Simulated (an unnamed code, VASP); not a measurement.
# Cross-check of ZrSeS between VASP and the unnamed code

Aim: how closely do two programs agree when they are given the same cell, functional and k mesh? The cell is taken from a series of runs on this material, whose earlier steps may have relaxed, scaled, displaced or heated it; both programs get it as it stands.

Calculated with the unnamed code; plane waves, with VASP 6.6.1 beside it; PBEsol.

**1. Set-up**

The cell holds 3 atoms: 1 Zr, 1 S and 1 Se. Its edges and angles: a = 3.870 Å, b = 3.870 Å, c = 30.000 Å, α = 90.0°, β = 90.0°, γ = 120.0°. Vacuum lies along c.

**2. The unnamed code: zone-centre phonons, PBEsol**

The unnamed code runs on its PAW soft_1 files.

Second derivatives magnify differences that forces hide, and they need a tight electronic threshold.

input.yaml reads:

```yaml
crystal:
  lattice:
    - [3.8696008585, 0.0, 0.0]
    - [-1.9348004293, 3.351172646, 0.0]
    - [0.0, 0.0, 30.0]
  atoms:
    - { symbol: Zr, position: [0.0, 0.0, 0.3351122911] }
    - { symbol: S, position: [0.3333333333, 0.6666666667, 0.378158655] }
    - { symbol: Se, position: [0.6666666667, 0.3333333333, 0.2833957207] }
  periodic: [true, true, false]
kpoints:
  mp_grid: { grid: [12, 12, 1] }
hamiltonian:
  xc: pbesol
  pseudopotentials: { kind: paw, paw: { folder: soft_1 }, xc_functional: pbe }
scf:
  occupations: { method: fixed }
output:
  eigenvalues: true
phonons:
  method: dfpt
```

Launch:

```
$ dft run input.yaml --threads 4 --pin off --max-ram 16384MiB --backend cpu --events-out ev --progress --plain --runs-dir out
```

Numbers of over 12 decimals in the logs are rounded to 6 here.

Output:

```text
Engine: dft, aarch64-unknown-linux-gnu
Pseudopotentials: kind: paw
Pseudopotential: Zr, paw, valence charge 12, recommended cutoff 420 eV (normal), soft_1/Zr.paw
Pseudopotential: S, paw, valence charge 6, recommended cutoff 420 eV (normal), soft_1/S.paw
Pseudopotential: Se, paw, valence charge 16, recommended cutoff 420 eV (normal), soft_1/Se.paw
Functional definition: PBEsol
  exchange = pbesol_x
  correlation = pbesol_c
Crystal: 3 atoms, lattice volume = 389.031 Å³
Basis set: ecut = 420 eV, 7685 PW (Γ), exchange–correlation on 54×54×432 points (8 copies of the dense FFT grid, shifted against one another)
Bands: 21, of which v1, the nominal top of the filled ones, is band 17 counted from 1 (16 counted from 0)
Symmetry: 6 space group operations
k-points: 43 of 144 (irreducible under 2 space group operations, time reversal used)
Non-local potential: Zr, projectors of the file, l = 0: 3, l = 1: 2, l = 2: 2, l = 3: 1
Non-local potential: S, projectors of the file, l = 0: 2, l = 1: 2, l = 2: 1
Non-local potential: Se, projectors of the file, l = 0: 2, l = 1: 2, l = 2: 3, l = 3: 1
PAW form: soft (Blöchl's): semilocal exchange-correlation on the pseudo side does not see the compensation charge
PAW frozen core: Zr, regenerated for the run's functional, and the local potential with it (the file was generated under x = pbe(κ = 0.804, μ = 0.219515), c = pbe(β = 0.066725))
PAW frozen core: S, regenerated for the run's functional, and the local potential with it (the file was generated under x = pbe(κ = 0.804, μ = 0.219515), c = pbe(β = 0.066725))
PAW frozen core: Se, regenerated for the run's functional, and the local potential with it (the file was generated under x = pbe(κ = 0.804, μ = 0.219515), c = pbe(β = 0.066725))
PAW one-centre angular grid: Zr, 590 points (default); XC on 64 Gauss nodes
PAW one-centre angular grid: S, 110 points (default); XC on 64 Gauss nodes
PAW one-centre angular grid: Se, 590 points (default); XC on 64 Gauss nodes
Initial density: superposition of atomic densities (neutral atoms: chi_scale 0, normalization atom)
Initial wavefunctions: pseudopotential atomic-orbital guess
Functional: x = pbesol(κ = 0.804, μ = 0.123457), c = pbesol(β = 0.046)
SCF iter   1: F=—  HF=-10442.711061 eV  |F-HF|=—  |Δ(HF+E_count)|=         —  Δρ=1.97e-2  dr2=2.55e0  ethr=3.10e-3  ⟨swp⟩=6.8  Hψ=5002  notcnv=0  defer=82
preconditioner: auto → none  [insulator: Δε(μ)=1.961 eV  Ē_g=8.116 eV  n_scr=16 (ndim 8)  ℏωp=7.5 eV  f_vac=0.770  ε∞_Penn≈1.9]
SCF iter   2: F=—  HF=-10442.171913 eV  |F-HF|=—  |Δ(HF+E_count)|=   5.39e-1  Δρ=1.19e-2  dr2=1.20e0  ethr=3.10e-3  ⟨swp⟩=5.3  Hψ=2661  notcnv=0  defer=68
SCF iter   3: F=—  HF=-10442.036551 eV  |F-HF|=—  |Δ(HF+E_count)|=   1.35e-1  Δρ=6.40e-3  dr2=5.32e-1  ethr=3.10e-3  ⟨swp⟩=4.2  Hψ=1832  notcnv=0  defer=83
SCF iter   4: F=—  HF=-10441.978639 eV  |F-HF|=—  |Δ(HF+E_count)|=   5.79e-2  Δρ=3.73e-3  dr2=1.60e-1  ethr=1.56e-3  ⟨swp⟩=3.1  Hψ=1493  notcnv=0  defer=81
SCF iter   5: F=—  HF=-10441.958440 eV  |F-HF|=—  |Δ(HF+E_count)|=   2.02e-2  Δρ=2.19e-3  dr2=1.60e-2  ethr=4.70e-4  ⟨swp⟩=3.7  Hψ=1469  notcnv=0  defer=86
SCF iter   6: F=—  HF=-10441.958059 eV  |F-HF|=—  |Δ(HF+E_count)|=   3.81e-4  Δρ=8.28e-4  dr2=1.77e-3  ethr=4.72e-5  ⟨swp⟩=3.1  Hψ=1571  notcnv=0  defer=86
SCF iter   7: F=—  HF=-10441.958114 eV  |F-HF|=—  |Δ(HF+E_count)|=   5.49e-5  Δρ=2.45e-4  dr2=1.70e-4  ethr=5.21e-6  ⟨swp⟩=2.3  Hψ=1433  notcnv=0  defer=86
SCF iter   8: F=—  HF=-10441.958137 eV  |F-HF|=—  |Δ(HF+E_count)|=   2.31e-5  Δρ=4.80e-5  dr2=5.98e-6  ethr=4.99e-7  ⟨swp⟩=3.3  Hψ=1869  notcnv=0  defer=86
SCF iter   9: F=—  HF=-10441.958138 eV  |F-HF|=—  |Δ(HF+E_count)|=   5.18e-7  Δρ=1.16e-5  dr2=2.04e-7  ethr=1.76e-8  ⟨swp⟩=3.7  Hψ=1777  notcnv=0  defer=86
SCF iter  10: F=—  HF=-10441.958215 eV  |F-HF|=—  |Δ(HF+E_count)|=   7.74e-5  Δρ=1.89e-6  dr2=1.50e-8  ethr=6.00e-10  ⟨swp⟩=2.8  Hψ=1812  notcnv=0  defer=82
SCF iter  11: F=—  HF=-10441.958215 eV  |F-HF|=—  |Δ(HF+E_count)|=   3.28e-9  Δρ=4.41e-7  dr2=1.27e-9  ethr=4.42e-11  ⟨swp⟩=2.9  Hψ=1753  notcnv=0  defer=80
SCF iter  12: F=-10441.958215 eV  HF=-10441.958215 eV  |F-HF|=4.00e-11  |Δ(HF+E_count)|=  3.44e-10  Δρ=9.82e-8  dr2=6.48e-11  ethr=1.00e-12  ⟨swp⟩=18.0  Hψ=9860  notcnv=0
SCF 1 converged in 12 iterations: F = -10441.958215 eV  dr2 = 6.48e-11
  greatest PAW one-centre occupation: 1.000 electrons in one spin orbital (limit 2), on the Se atom at site 2 (counted from 0), in its partial waves of l = 2
DFPT response loops at Γ: preconditioner auto → none (the input reference at scf.mixing.eps_inf says where Resta's filter doesn't serve); β = 0.50; Broyden in place of MSR1
SCF converged after 12 iterations
Free energy (F): -10441.958215 eV
Harris-Foulkes:  -10441.958215 eV  (|F-HF|=4.00e-11)
Internal energy: -10441.958215 eV  (E = F + TS)
E sigma→0 (E₀):  -10441.958215 eV
Fermi energy:    -6.138952 eV
--- Per-component energies (eV) ---
  E_band       = -1006.706148
  E_kinetic    = 529.158102
  E_local      = -53036.699068  (includes V_loc(G=0)·N_el)
  E_nonlocal   = -243.986151
  E_hartree    = 26196.276233
  E_xc         = -325.408276
  E_vxc        = -354.059320  (∫ρ·V_xc dr)
  E_paw        = -5587.804202  (= ΣΔE_a)
  E_vpaw       = -293.671354  (= ΣTr[D̂ρ^β])
  E_aug_tail   = -0.000400  (compensation charges beyond the density's cutoff)
  E_ewald      = 22025.269425
  E_core_change = 1.236122  (= ΣΔE_core)
  E_smearing   = -0.000000  (= −TS)
  E_closure    = 0.000000  (closes the sum)
  Σ components = -10441.958215   (vs F -10441.958215, Δ=0.00e0)
--- Band table (eV; the first three rows and the last of 43) ---
  k-point 0: bands = [... 13 lower, -9.0562, -6.8334, -6.1390, -6.1390, -4.8468, -4.8468, -3.7712, -1.1943]
  k-point 1: bands = [... 13 lower, -9.0161, -6.7553, -6.5644, -6.3534, -4.7472, -4.5979, -3.6425, -1.6118]
  k-point 2: bands = [... 13 lower, -8.9120, -7.5089, -6.7234, -6.4658, -4.7427, -4.1484, -3.4159, -2.0803]
  k-point 42: bands = [... 13 lower, -8.7940, -8.1071, -7.9535, -7.1417, -4.3046, -3.6786, -3.4105, -1.8534]
--- Phonons (Γ-DFPT): 6 representative perturbations + reference, on 43 of 144 k-points (Σ response iterations 29) ---
  k mesh reduced under 2 symmetry operations, with k and −k counted as one. Each operation leaves every solved perturbation unchanged. A smaller set is not used because it would not reduce the number of displacements times k-points to solve
  ASR residual: 1.327e-4 → 0.000e0 eV/Å²; symmetrization residual: 7.640e-6 eV/Å²
  ASR residual per site (eV/Å²): 1.33e-4 2.06e-5 9.09e-5
  Γ frequencies (cm⁻¹): 0.00 0.00 0.00 108.82 108.82 208.03 212.46 212.46 284.48
  non-analytic LO–TO correction: not included (Born effective charges unavailable; polar crystals: no LO–TO splitting at Γ)
```

The job ended after 88 s (4 threads of Arm Neoverse V1, shared host; peak memory 1.6 GiB).

(Part 1 of 2 ends here.)

[Lines on the potential files, build, host, timing and source positions are cut from VASP's logs without a mark.]

[Logs are printed without paths, hosts, clocks, repeated set-up lines and the standing remarks that a program may print on its own settings, such as how far it seeks lower states.]

[Hosts, paths, dates, database ids (printed as entryN), source tags and the programs' standing remarks are cut or masked in the printed files.]

[VASP runs that did not converge can be left out without a line of their own.]
